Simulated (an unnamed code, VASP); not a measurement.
**MoS2: VASP beside the unnamed code**

Aim: how closely do two programs agree when they are given the same cell, functional and k mesh? The cell is taken from a series of runs on this material, whose earlier steps may have relaxed, scaled, displaced or heated it; both programs get it as it stands.

Method: plane waves, with VASP 6.6.1 beside it; PBEsol, in the unnamed code.

**1. Set-up**

The cell holds 3 atoms: 1 Mo and 2 S. Its edges and angles: a = 3.172 Å, b = 3.172 Å, c = 30.000 Å, α = 90.0°, β = 90.0°, γ = 120.0°. Vacuum lies along c.

As a file:

```xyz
3
Lattice="3.1720 0.0000 0.0000 -1.5860 2.7470 0.0000 0.0000 0.0000 30.0000" Properties=species:S:1:pos:R:3
Mo    0.0000    1.8314   10.0000
S     1.5860    0.9157   11.5477
S     1.5860    0.9157    8.4523
```

**2. VASP: zone-centre phonons, PBEsol, pair 1**

Second derivatives magnify differences that forces hide, and they need a tight electronic threshold.

Lines of VASP's logs that name or quote its potential files are left out.

Input file INCAR:

```
SYSTEM = MoS2
PREC = Accurate
ENCUT = 500
EDIFF = 1E-08
NELM = 120
ISMEAR = 0
SIGMA = 0.01
LREAL = .FALSE.
ALGO = Normal
GGA = PS
NBANDS = 19
LASPH = .TRUE.
LORBIT = 11
LWAVE = .FALSE.
LCHARG = .FALSE.
ISIF = 2
LDIPOL = .TRUE.
IDIPOL = 3
DIPOL = 0.5 0.5 0.333
LVHAR = .TRUE.
IBRION = 8
GGA_COMPAT = .FALSE.
EFERMI = MIDGAP
NELMDL = -8
KPAR = 2
```

Input file POSCAR:

```
MoS2
1.0
    3.1720060648      0.0000000000      0.0000000000
   -1.5860030324      2.7470378331      0.0000000000
    0.0000000000      0.0000000000     30.0000000000
Mo S
1 2
Direct
    0.3333333333      0.6666666667      0.3333333333
    0.6666666666      0.3333333334      0.3849222402
    0.6666666666      0.3333333334      0.2817444263
```

Input file KPOINTS:

```
Automatic mesh
0
Gamma
12 12 1
0 0 0
```

PAW data sets: Mo_sv and S (PBE family, release 64).

Run with:

```bash
mpirun -np 2 vasp_std
```

Numbers of over 12 decimals in the logs are rounded to 6 here.

The program printed:

```text
[banner, memory and clock lines left out]
running    2 mpi-ranks, on    1 nodes
 distrk:  each k-point on    1 cores,    2 groups
 distr:  one band on    1 cores,    1 groups

 POSCAR found type information on POSCAR MoS
 POSCAR found :  2 types and       3 ions
|                                                                             |
|               ----> ADVICE to this user running VASP <----                  |
|                                                                             |
|     You enforced a specific xc type in the INCAR file but a different       |
|     [... a line on the potential file left out ...]
|     I HOPE YOU KNOW WHAT YOU ARE DOING!                                     |
|                                                                             |

 LDA part: xc-table for (Slater+PW92), standard interpolation
 POSCAR, INCAR and KPOINTS ok, starting setup
 FFT: planning ... GRIDC
 FFT: planning ... GRID_SOFT
 FFT: planning ... GRID
 WAVECAR not read
 entering main loop
       N       E                     dE             d eps       ncg     rms          rms(c)
DAV:   1     0.152902380084E+03    0.15290E+03   -0.12776E+04  1018   0.100E+03
DAV:   2    -0.105467610215E+02   -0.16345E+03   -0.15906E+03  1008   0.215E+02
DAV:   3    -0.247323443324E+02   -0.14186E+02   -0.14114E+02   965   0.584E+01
DAV:   4    -0.249146576027E+02   -0.18231E+00   -0.18156E+00   936   0.754E+00
DAV:   5    -0.249187587493E+02   -0.41011E-02   -0.41005E-02   983   0.109E+00
DAV:   6    -0.249189028904E+02   -0.14414E-03   -0.14414E-03   973   0.184E-01
DAV:   7    -0.249189084519E+02   -0.55614E-05   -0.55613E-05  1003   0.325E-02
DAV:   8    -0.249189087491E+02   -0.29722E-06   -0.29713E-06   981   0.692E-03    0.253E+01
DAV:   9    -0.237992709934E+02    0.11196E+01   -0.10630E+01   772   0.203E+01    0.879E+00
DAV:  10    -0.236260718167E+02    0.17320E+00   -0.51462E+00   794   0.131E+01    0.604E+00
DAV:  11    -0.234195749826E+02    0.20650E+00   -0.10698E+00   803   0.639E+00    0.158E+00
DAV:  12    -0.234199522175E+02   -0.37723E-03   -0.40876E-02   925   0.123E+00    0.871E-01
DAV:  13    -0.234158157391E+02    0.41365E-02   -0.21971E-02   822   0.961E-01    0.138E-01
DAV:  14    -0.234155419534E+02    0.27379E-03   -0.76444E-04   812   0.196E-01    0.555E-02
[...]
DAV:  23    -0.234159652993E+02   -0.72119E-05   -0.18577E-07   750   0.131E-03    0.545E-04
DAV:  24    -0.234159700481E+02   -0.47488E-05   -0.13708E-07   847   0.933E-04    0.508E-04
DAV:  25    -0.234159716113E+02   -0.15632E-05   -0.22243E-08   819   0.476E-04    0.220E-04
DAV:  26    -0.234159723273E+02   -0.71602E-06   -0.50657E-09   714   0.246E-04    0.159E-04
DAV:  27    -0.234159725219E+02   -0.19460E-06   -0.21012E-10   666   0.100E-04    0.689E-05
DAV:  28    -0.234159725766E+02   -0.54647E-07    0.52856E-10   548   0.589E-05    0.324E-05
DAV:  29    -0.234159725868E+02   -0.10232E-07    0.74864E-10   487   0.233E-05    0.158E-05
DAV:  30    -0.234159725911E+02   -0.42792E-08    0.74829E-10   463   0.218E-05
   1 F= -.23415973E+02 E0= -.23415973E+02  d E =0.000000E+00
 Linear response reoptimize wavefunctions to high precision
DAV:   1    -0.234159725919E+02   -0.86948E-09    0.79481E-10   510   0.101E-05
DAV:   2    -0.234159725920E+02   -0.10550E-09    0.79309E-10   493   0.352E-06
DAV:   3    -0.234159725920E+02    0.56389E-10    0.78869E-10   490   0.163E-06
 Linear response DOF=           4
 Linear response progress:
  Degree of freedom:   1/  4
       N       E                     dE             d eps       ncg     rms          rms(c)
RMM:   1    -0.770147549017E+00   -0.77015E+00    0.36637E+00  3086   0.202E+01
RMM:   2    -0.566334260129E+00    0.20381E+00   -0.27558E-01  4226   0.350E+00    0.194E-01
RMM:   3    -0.565297894581E+00    0.10364E-02   -0.77847E-03  5311   0.533E-01    0.107E-01
RMM:   4    -0.564108329169E+00    0.11896E-02   -0.86750E-04  6145   0.179E-01    0.355E-02
RMM:   5    -0.563950126936E+00    0.15820E-03   -0.82850E-05  6400   0.521E-02    0.717E-03
RMM:   6    -0.564025720370E+00   -0.75593E-04   -0.33550E-05  5884   0.178E-02    0.193E-03
RMM:   7    -0.564056614032E+00   -0.30894E-04   -0.21403E-05  6210   0.727E-03    0.994E-04
RMM:   8    -0.564061067698E+00   -0.44537E-05   -0.14420E-05  6330   0.321E-03    0.402E-04
RMM:   9    -0.564057865888E+00    0.32018E-05   -0.75000E-06  6157   0.173E-03    0.134E-04
RMM:  10    -0.564060677763E+00   -0.28119E-05   -0.47643E-06  6020   0.913E-04    0.528E-05
RMM:  11    -0.564061529201E+00   -0.85144E-06   -0.20296E-06  6496   0.495E-04    0.254E-05
RMM:  12    -0.564062071199E+00   -0.54200E-06   -0.12354E-06  6463   0.295E-04    0.838E-06
RMM:  13    -0.564062273008E+00   -0.20181E-06   -0.72153E-07  6743   0.182E-04    0.352E-06
RMM:  14    -0.564062310163E+00   -0.37154E-07   -0.38316E-07  6736   0.120E-04    0.294E-06
RMM:  15    -0.564062400474E+00   -0.90311E-07   -0.23200E-07  6297   0.922E-05    0.150E-06
RMM:  16    -0.564062422931E+00   -0.22457E-07   -0.10103E-07  6595   0.720E-05    0.129E-06
RMM:  17    -0.564062490757E+00   -0.67826E-07   -0.78347E-08  6222   0.637E-05    0.988E-07
RMM:  18    -0.564062472003E+00    0.18753E-07   -0.37579E-08  5526   0.557E-05    0.266E-07
RMM:  19    -0.564062479970E+00   -0.79667E-08   -0.33640E-08  4885   0.519E-05    0.260E-07
 first order change of Fermi-energy  -0.31228E-03
 force on displaced ion       1 direction 1 : -20.555   0.000   0.000
 Linear response progress:
  Degree of freedom:   2/  4
       N       E                     dE             d eps       ncg     rms          rms(c)
RMM:   1    -0.950713614499E+00   -0.95071E+00    0.37813E+00  1011   0.195E+01
RMM:   2    -0.752063406149E+00    0.19865E+00   -0.28135E-01  1179   0.330E+00    0.559E-01
RMM:   3    -0.729368577833E+00    0.22695E-01   -0.86361E-02  1342   0.107E+00    0.352E-01
RMM:   4    -0.722985002158E+00    0.63836E-02   -0.55954E-03  1242   0.368E-01    0.130E-01
RMM:   5    -0.722602349744E+00    0.38265E-03   -0.99026E-04  1371   0.152E-01    0.872E-02
RMM:   6    -0.723025792453E+00   -0.42344E-03   -0.16567E-04  1325   0.608E-02    0.286E-02
RMM:   7    -0.723205189397E+00   -0.17940E-03   -0.68178E-05  1338   0.345E-02    0.997E-03
RMM:   8    -0.723372183470E+00   -0.16699E-03    0.90813E-05  1323   0.147E-02    0.568E-03
RMM:   9    -0.723552726475E+00   -0.18054E-03   -0.69389E-06  1321   0.990E-03    0.217E-03
RMM:  10    -0.723623500455E+00   -0.70774E-04   -0.25574E-06  1385   0.595E-03    0.171E-03
RMM:  11    -0.723689563608E+00   -0.66063E-04   -0.24427E-06  1301   0.410E-03    0.959E-04
RMM:  12    -0.723694918889E+00   -0.53553E-05    0.56075E-06  1363   0.190E-03    0.513E-04
RMM:  13    -0.723701964268E+00   -0.70454E-05   -0.25209E-06  1298   0.187E-03    0.636E-04
RMM:  14    -0.723699521621E+00    0.24426E-05    0.24103E-06  1433   0.547E-04    0.238E-04
[...]
RMM:  21    -0.723676718120E+00   -0.32641E-07   -0.17895E-07  1364   0.546E-05    0.188E-06
RMM:  22    -0.723676887519E+00   -0.16940E-06   -0.21123E-07  1320   0.549E-05    0.266E-06
RMM:  23    -0.723677020412E+00   -0.13289E-06   -0.23584E-07  1275   0.495E-05    0.122E-06
RMM:  24    -0.723677173369E+00   -0.15296E-06   -0.21199E-07  1287   0.471E-05    0.725E-07
RMM:  25    -0.723677280463E+00   -0.10709E-06   -0.19646E-07  1258   0.463E-05    0.396E-07
RMM:  26    -0.723677311093E+00   -0.30630E-07   -0.16979E-07  1214   0.453E-05    0.135E-07
RMM:  27    -0.723677318190E+00   -0.70964E-08   -0.21316E-07  1011   0.445E-05    0.123E-07
RMM:  28    -0.723677319467E+00   -0.12771E-08   -0.21744E-07   905   0.443E-05    0.780E-08
 first order change of Fermi-energy   0.18108E+00
 force on displaced ion       1 direction 3 :   0.000   0.000 -64.399
 Linear response progress:
  Degree of freedom:   3/  4
       N       E                     dE             d eps       ncg     rms          rms(c)
RMM:   1    -0.105641644474E+00   -0.10564E+00   -0.12684E-01  6951   0.177E+00
RMM:   2    -0.912235950481E-01    0.14418E-01   -0.11617E-02  4741   0.554E-01    0.125E-01
RMM:   3    -0.915743546233E-01   -0.35076E-03   -0.47319E-04  4846   0.124E-01    0.709E-02
RMM:   4    -0.918169699772E-01   -0.24262E-03   -0.66127E-05  4936   0.492E-02    0.141E-02
RMM:   5    -0.918001505567E-01    0.16819E-04   -0.36801E-06  5261   0.107E-02    0.577E-03
RMM:   6    -0.917798298441E-01    0.20321E-04   -0.59175E-07  5110   0.392E-03    0.189E-03
RMM:   7    -0.917892066030E-01   -0.93768E-05   -0.11618E-07  5017   0.139E-03    0.499E-04
RMM:   8    -0.917887972920E-01    0.40931E-06    0.16742E-07  5326   0.358E-04    0.141E-04
RMM:   9    -0.917881949679E-01    0.60232E-06   -0.24159E-08  5193   0.138E-04    0.425E-05
RMM:  10    -0.917879163139E-01    0.27865E-06   -0.27956E-08  5166   0.102E-04    0.151E-05
RMM:  11    -0.917880149760E-01   -0.98662E-07   -0.10829E-07  5388   0.673E-05    0.563E-06
RMM:  12    -0.917880519416E-01   -0.36966E-07   -0.45056E-08  5606   0.585E-05    0.187E-06
RMM:  13    -0.917880557316E-01   -0.37900E-08   -0.52967E-08  5290   0.541E-05    0.801E-07
 first order change of Fermi-energy   0.14924E-03
 force on displaced ion       2 direction 1 :  -9.866   0.000   0.000
 Linear response progress:
  Degree of freedom:   4/  4
       N       E                     dE             d eps       ncg     rms          rms(c)
RMM:   1    -0.210104265356E+00   -0.21010E+00   -0.28996E-01  1875   0.231E+00
RMM:   2    -0.152754747824E+00    0.57350E-01   -0.25994E-02  1216   0.798E-01    0.412E-01
RMM:   3    -0.148223812281E+00    0.45309E-02   -0.19163E-02  1241   0.464E-01    0.315E-01
RMM:   4    -0.146832814190E+00    0.13910E-02   -0.14607E-03  1111   0.174E-01    0.163E-01
RMM:   5    -0.147044127626E+00   -0.21131E-03   -0.27694E-04  1195   0.824E-02    0.518E-02
RMM:   6    -0.147261415499E+00   -0.21729E-03   -0.55902E-05  1163   0.410E-02    0.270E-02
RMM:   7    -0.147276999849E+00   -0.15584E-04   -0.95925E-06  1135   0.214E-02    0.101E-02
RMM:   8    -0.147391930772E+00   -0.11493E-03   -0.32038E-06  1254   0.888E-03    0.322E-03
RMM:   9    -0.147410581497E+00   -0.18651E-04   -0.60129E-07  1182   0.248E-03    0.208E-03
RMM:  10    -0.147493817859E+00   -0.83236E-04   -0.28367E-06  1233   0.468E-03    0.112E-03
RMM:  11    -0.147516161885E+00   -0.22344E-04   -0.19037E-07  1247   0.196E-03    0.684E-04
RMM:  12    -0.147536985082E+00   -0.20823E-04   -0.12163E-06  1283   0.188E-03    0.298E-04
RMM:  13    -0.147535704758E+00    0.12803E-05   -0.12295E-06  1280   0.578E-04    0.183E-04
RMM:  14    -0.147539472619E+00   -0.37679E-05   -0.67995E-07  1309   0.896E-04    0.860E-05
[...]
RMM:  19    -0.147534109475E+00    0.40458E-06   -0.52217E-09  1333   0.666E-05    0.941E-06
RMM:  20    -0.147533999337E+00    0.11014E-06   -0.39658E-08  1315   0.540E-05    0.157E-06
RMM:  21    -0.147534027106E+00   -0.27768E-07    0.14012E-08  1214   0.395E-05    0.962E-07
RMM:  22    -0.147534064116E+00   -0.37011E-07    0.18143E-09  1231   0.404E-05    0.112E-06
RMM:  23    -0.147534112920E+00   -0.48804E-07   -0.23631E-08  1132   0.360E-05    0.956E-07
RMM:  24    -0.147534183431E+00   -0.70511E-07   -0.11990E-08  1217   0.364E-05    0.672E-07
RMM:  25    -0.147534215629E+00   -0.32198E-07   -0.17852E-08  1148   0.348E-05    0.471E-07
RMM:  26    -0.147534218736E+00   -0.31074E-08    0.45047E-09   905   0.340E-05    0.194E-07
 first order change of Fermi-energy   0.27204E+00
 force on displaced ion       2 direction 3 :  -0.000   0.000 -10.234
 Linear response finished
```

From OUTCAR (step 2):

```text
ion  position               nearest neighbor table
   1  0.333  0.667  0.333-   2 2.40   2 2.40   2 2.40   3 2.40   3 2.40   3 2.40
   2  0.667  0.333  0.385-   1 2.40   1 2.40   1 2.40
   3  0.667  0.333  0.282-   1 2.40   1 2.40   1 2.40

  LATTYP: Found a hexagonal cell.
 ALAT       =     3.1720060648
 C/A-ratio  =     9.4577372764

 Subroutine GETGRP returns: Found 12 space group operations
 (whereof  6 operations were pure point group operations)

The static configuration has the point symmetry C_3v.
 The point group associated with its full space group is D_3h.

 Found     19 irreducible k-points:

   k-points           NKPTS =     19   k-points in BZ     NKDIM =     19   number of bands    NBANDS=     19

   dimension x,y,z NGX =    24 NGY =   24 NGZ =  224
   dimension x,y,z NGXF=    48 NGYF=   48 NGZF=  448

   ENCUT  =  500.0 eV  36.75 Ry    6.06 a.u.   5.78  5.78 54.70*2*pi/ulx,y,z

   NELECT =      26.0000    total number of electrons

 k-points in reciprocal lattice and weights: Automatic mesh
   0.00000000  0.00000000  0.00000000       0.007
   0.08333333  0.00000000  0.00000000       0.042
   0.16666667 -0.00000000  0.00000000       0.042
   0.25000000 -0.00000000  0.00000000       0.042
   0.33333333  0.00000000  0.00000000       0.042
   0.41666667 -0.00000000  0.00000000       0.042
   0.50000000 -0.00000000  0.00000000       0.021
   0.08333333  0.08333333  0.00000000       0.042
   0.16666667  0.08333333  0.00000000       0.083
[...]
0.33333333  0.25000000  0.00000000       0.083
   0.33333333  0.33333333  0.00000000       0.014

 dipolmoment           0.000000      0.000000      0.000001 electrons x Angstroem

 average (electrostatic) potential at core
       1 -84.6533       2 -94.5997       3 -94.5997

  Total       -0.9164576     -0.9164576     -0.0198117      0.0000000      0.0000000      0.0000000
  in kB       -5.6169821     -5.6169821     -0.1214261      0.0000000      0.0000000      0.0000000
  external PRESSURE =      -3.7851301 kB  Pullay stress =       0.0000000 kB

  energy-cutoff  :      500.00
  volume of cell :      261.41
      direct lattice vectors                 reciprocal lattice vectors
     3.172006065  0.000000000  0.000000000     0.315257909  0.182014239  0.000000000
    -1.586003032  2.747037833  0.000000000     0.000000000  0.364028477  0.000000000
     0.000000000  0.000000000 30.000000000     0.000000000  0.000000000  0.033333333

 POSITION                                       TOTAL-FORCE (eV/Angst)
 -----------------------------------------------------------------------------------
     -0.00000      1.83136     10.00000        -0.000000     -0.000000      0.000000
      1.58600      0.91568     11.54767         0.000000      0.000000      0.001041
      1.58600      0.91568      8.45233         0.000000      0.000000     -0.001041
 -----------------------------------------------------------------------------------
    total drift:                                0.000001     -0.000000      0.000083

 Eigenvectors and eigenvalues of the dynamical matrix
 ----------------------------------------------------

   1 f  =   14.696745 THz    92.342370 2PiTHz  490.230634 cm-1    60.780825 meV
             X         Y         Z           dx          dy          dz
     -0.000000  1.831359 10.000000    -0.000000   -0.000000    0.894296
      1.586003  0.915679 11.547667     0.000000    0.000000   -0.316413
      1.586003  0.915679  8.452333     0.000000    0.000000   -0.316413

   2 f  =   12.144059 THz    76.303372 2PiTHz  405.082200 cm-1    50.223769 meV
             X         Y         Z           dx          dy          dz
     -0.000000  1.831359 10.000000     0.000000    0.000000    0.000000
      1.586003  0.915679 11.547667    -0.000000   -0.000000    0.707107
      1.586003  0.915679  8.452333    -0.000000   -0.000000   -0.707107

   3 f  =   11.437252 THz    71.862375 2PiTHz  381.505667 cm-1    47.300653 meV
             X         Y         Z           dx          dy          dz
     -0.000000  1.831359 10.000000     0.000001   -0.632682    0.000000
      1.586003  0.915679 11.547667    -0.000000    0.547592    0.000000
      1.586003  0.915679  8.452333    -0.000000    0.547592   -0.000000

   4 f  =   11.437252 THz    71.862375 2PiTHz  381.505667 cm-1    47.300653 meV
             X         Y         Z           dx          dy          dz
     -0.000000  1.831359 10.000000     0.632682    0.000001    0.000000
      1.586003  0.915679 11.547667    -0.547592   -0.000000   -0.000000
      1.586003  0.915679  8.452333    -0.547592   -0.000000    0.000000

   5 f  =    8.481896 THz    53.293322 2PiTHz  282.925584 cm-1    35.078286 meV
             X         Y         Z           dx          dy          dz
     -0.000000  1.831359 10.000000     0.000000   -0.000000   -0.000000
      1.586003  0.915679 11.547667    -0.000003    0.707107   -0.000000
      1.586003  0.915679  8.452333     0.000003   -0.707107   -0.000000

   6 f  =    8.481896 THz    53.293322 2PiTHz  282.925584 cm-1    35.078286 meV
             X         Y         Z           dx          dy          dz
     -0.000000  1.831359 10.000000     0.000000    0.000000    0.000000
      1.586003  0.915679 11.547667     0.707107    0.000003   -0.000000
      1.586003  0.915679  8.452333    -0.707107   -0.000003    0.000000

   7 f/i=    0.004177 THz     0.026245 2PiTHz    0.139332 cm-1     0.017275 meV
             X         Y         Z           dx          dy          dz
     -0.000000  1.831359 10.000000     0.179208   -0.753391   -0.000000
      1.586003  0.915679 11.547667     0.103527   -0.435230   -0.000000
      1.586003  0.915679  8.452333     0.103527   -0.435230   -0.000000

   8 f/i=    0.004177 THz     0.026245 2PiTHz    0.139332 cm-1     0.017275 meV
             X         Y         Z           dx          dy          dz
     -0.000000  1.831359 10.000000    -0.753391   -0.179208    0.000000
      1.586003  0.915679 11.547667    -0.435230   -0.103527    0.000000
      1.586003  0.915679  8.452333    -0.435230   -0.103527    0.000000

   9 f/i=    6.589250 THz    41.401481 2PiTHz  219.793732 cm-1    27.250937 meV
             X         Y         Z           dx          dy          dz
     -0.000000  1.831359 10.000000    -0.000000    0.000000   -0.447475
      1.586003  0.915679 11.547667    -0.000000    0.000000   -0.632363
      1.586003  0.915679  8.452333    -0.000000    0.000000   -0.632363

 ELASTIC MODULI CONTR FROM IONIC RELAXATION (kBar)
 Direction    XX          YY          ZZ          XY          YZ          ZX
 --------------------------------------------------------------------------------
 XX         -84.9252    -62.6319   -207.7652      0.0000      0.0000      0.0000
 YY         -62.6319    -84.9252   -207.7652     -0.0000     -0.0000      0.0000
 ZZ        -207.7652   -207.7652   -585.0801      0.0000     -0.0000      0.0000
 XY           0.0000     -0.0000      0.0000    -11.1466      0.0000     -0.0000
 YZ           0.0000     -0.0000     -0.0000      0.0000   -297.0316     -0.0000
 ZX           0.0000      0.0000      0.0000     -0.0000     -0.0000   -236.0811
 --------------------------------------------------------------------------------

 vacuum level on the upper side and lower side of the slab         2.606         2.606
```

This run has no spin polarisation, so a moment on Mo, if there is one, isn't seen. The gap is read on the k-mesh alone, so it is an upper bound where the band edges lie off the mesh. Energies printed during the response cycles are not total energies of the cell. The PAW data sets were made with PBE, which is usual practice but a small mismatch for other functionals.

**Correction: the dipole correction in a response run**

The input of VASP's phonon run in step 2 combines linear response (IBRION = 8) with the dipole correction (LDIPOL). VASP doesn't warn of that, but in this version the combination can spoil the modes that move atoms along the normal. The modes show it: a free slab can be moved in any direction at no cost, so three of them must be zero, yet only two lie within 10 cm⁻¹ of zero.

The rerun leaves the dipole correction out. Changes to INCAR:

```diff
-LDIPOL = .TRUE.
-IDIPOL = 3
-DIPOL = 0.5 0.5 0.333
-LVHAR = .TRUE.
-KPAR = 2
+KPAR = 8
```

KPAR shares the k points among the ranks. Before and after:

| run | LDIPOL |
| --- | --- |
| first run | on |
| rerun | off |
| finite displacements | on |

The modes in cm⁻¹, with imaginary ones negative and each column sorted, so that a row need not be the same vibration throughout:

| no. | first run | rerun | finite displacements |
| --- | --- | --- | --- |
| 1 | -219.8 | -0.2 | -0.1 |
| 2 | -0.1 | -0.2 | -0.1 |
| 3 | -0.1 | 0.0 | 0.0 |
| 4 | 282.9 | 283.0 | 282.9 |
| 5 | 282.9 | 283.0 | 282.9 |
| 6 | 381.5 | 381.5 | 381.5 |
| 7 | 381.5 | 381.5 | 381.5 |
| 8 | 405.1 | 404.9 | 404.8 |
| 9 | 490.2 | 467.7 | 467.7 |

Finite displacements (IBRION = 6) are an independent check, and do work with the dipole correction. Row by row, the rerun and that check differ by at most 0.1 cm⁻¹. The first run was on 2 MPI ranks of Intel Xeon Platinum 8259CL at 2.50GHz (Skylake/Cascade Lake), shared host. The new runs used another build of VASP 6.6.1, on 8 MPI ranks of AMD EPYC (Zen 3) in a virtual machine, shared host.

Row by row, the first run and the rerun differ most at no. 1 (-219.8 against -0.2 cm⁻¹) and no. 9 (490.2 against 467.7 cm⁻¹). The new values replace the first ones. The other numbers above are still those of the first settings.

(Part 1 of 3 ends here.)

[Lines on the potential files, build, host, timing and source positions are cut from VASP's logs without a mark.]

[Logs are printed without paths, hosts, clocks, repeated set-up lines and the standing remarks that a program may print on its own settings, such as how far it seeks lower states.]

[Hosts, paths, dates, database ids (printed as entryN), source tags and the programs' standing remarks are cut or masked in the printed files.]

[VASP runs that did not converge can be left out without a line of their own.]
